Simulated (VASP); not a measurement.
Crystal: Ga2AsN.

```
Ga N As
1.0
     0.00000   -2.56430   -2.56430
    -2.56430    0.00000   -2.56430
     2.56430    2.56430   -5.12859
Ga N As
2 1 1
Direct
  0.50000 0.50000 0.50000
  0.00000 0.00000 0.00000
  0.87500 0.87500 0.37500
  0.37500 0.37500 0.87500
```

The cell comes from a database or a generator and needn't be the stable form of this composition.

```yaml
Program: VASP 6.6.1
Task: relaxation of cell and atoms
Functional: LDA
Potentials_or_basis: VASP PAW LDA potentials, recommended
Cutoff: 300 eV
k_mesh: 4 × 4 × 4
Occupations: gaussian, width 0.02 eV
Spin: no spin polarisation
```

At the start: pressure -4.5 GPa; volume 16.86 Å³/atom.

**Question.** Where does the relaxation end?

**Answer.** After 15 steps the energy has fallen by 325.1 meV/atom and the volume is 15.44 Å³/atom (-8.4 %); space group R3m (No. 160).

The path:
```csv
step,energy change (eV),largest force (eV/Å),pressure (GPa),volume (Å³)
1,0.0000,4.2331,-4.47,67.45
2,-1.1123,1.6639,0.17,62.96
3,-1.1562,1.3514,2.80,61.84
4,-1.1581,1.3193,2.32,62.04
5,-1.2425,0.1499,-3.13,63.74
6,-1.2425,0.1331,-3.25,63.77
7,-1.2951,0.2563,-0.23,61.67
8,-1.2963,0.2132,-0.61,61.90
9,-1.2963,0.2028,-0.70,61.95
10,-1.2986,0.1331,0.74,61.49
11,-1.2991,0.0892,0.29,61.63
12,-1.3001,0.0419,-0.09,61.79
13,-1.3002,0.0427,-0.17,61.83
14,-1.3003,0.0329,0.13,61.71
15,-1.3003,0.0179,-0.01,61.75
```

Final structure:
```cif
data_structure
_symmetry_space_group_name_H-M 'P 1'
_symmetry_Int_Tables_number 1
_cell_length_a 3.4751
_cell_length_b 3.4751
_cell_length_c 6.2359
_cell_angle_alpha 73.821
_cell_angle_beta 73.821
_cell_angle_gamma 60.000
_cell_volume 61.75
loop_
_atom_site_label
_atom_site_type_symbol
_atom_site_fract_x
_atom_site_fract_y
_atom_site_fract_z
_atom_site_occupancy
Ga1 Ga 0.51413 0.51413 0.45762 1
Ga2 Ga 0.98209 0.98209 0.05372 1
N1 N 0.87436 0.87436 0.37692 1
As1 As 0.37942 0.37942 0.86175 1
```

Caveat: the k mesh is coarse (spacing up to 0.51 Å⁻¹), so the values aren't converged.

The LDA cell relaxation behind this (4 atoms in its input) took 40 s on one MPI rank of Intel Xeon 6975P-C (Granite Rapids). The command was `mpirun -np 1 vasp_std > vasp.out`. The host was shared, so the time is rough.

Follow-up:

There is a fault in the input of the VASP run above. ENCUT = 300 eV lies below the default cutoff (ENMAX) of the N potential. An incomplete basis shows most in the stress, where it acts as a false pressure (Pulay stress), and so also in a relaxed cell. The usual choice for stresses is about 1.3 times the largest ENMAX.

So the calculation was run again with this line in the INCAR, and nothing else changed:

```
ENCUT = 520
```

|  | first run | second run |
| --- | --- | --- |
| relaxed volume per atom (Å³) | 15.44 | 16.17 |
| relaxed length of the first cell vector (Å) | 3.475 | 3.526 |
| relaxed length of the third cell vector (Å) | 6.236 | 6.342 |

With the change the relaxed volume per atom grows by 0.73 Å³ (4.7 %). As far as this setting goes, the second run's values are the better ones. The other settings and the input cell are as before, and weren't tested.

Both runs used VASP 6.6.1, the later one in a build with local bug fixes that don't change this comparison. The second took 104 s on one core of an Intel Xeon 6975P-C, on a shared host.
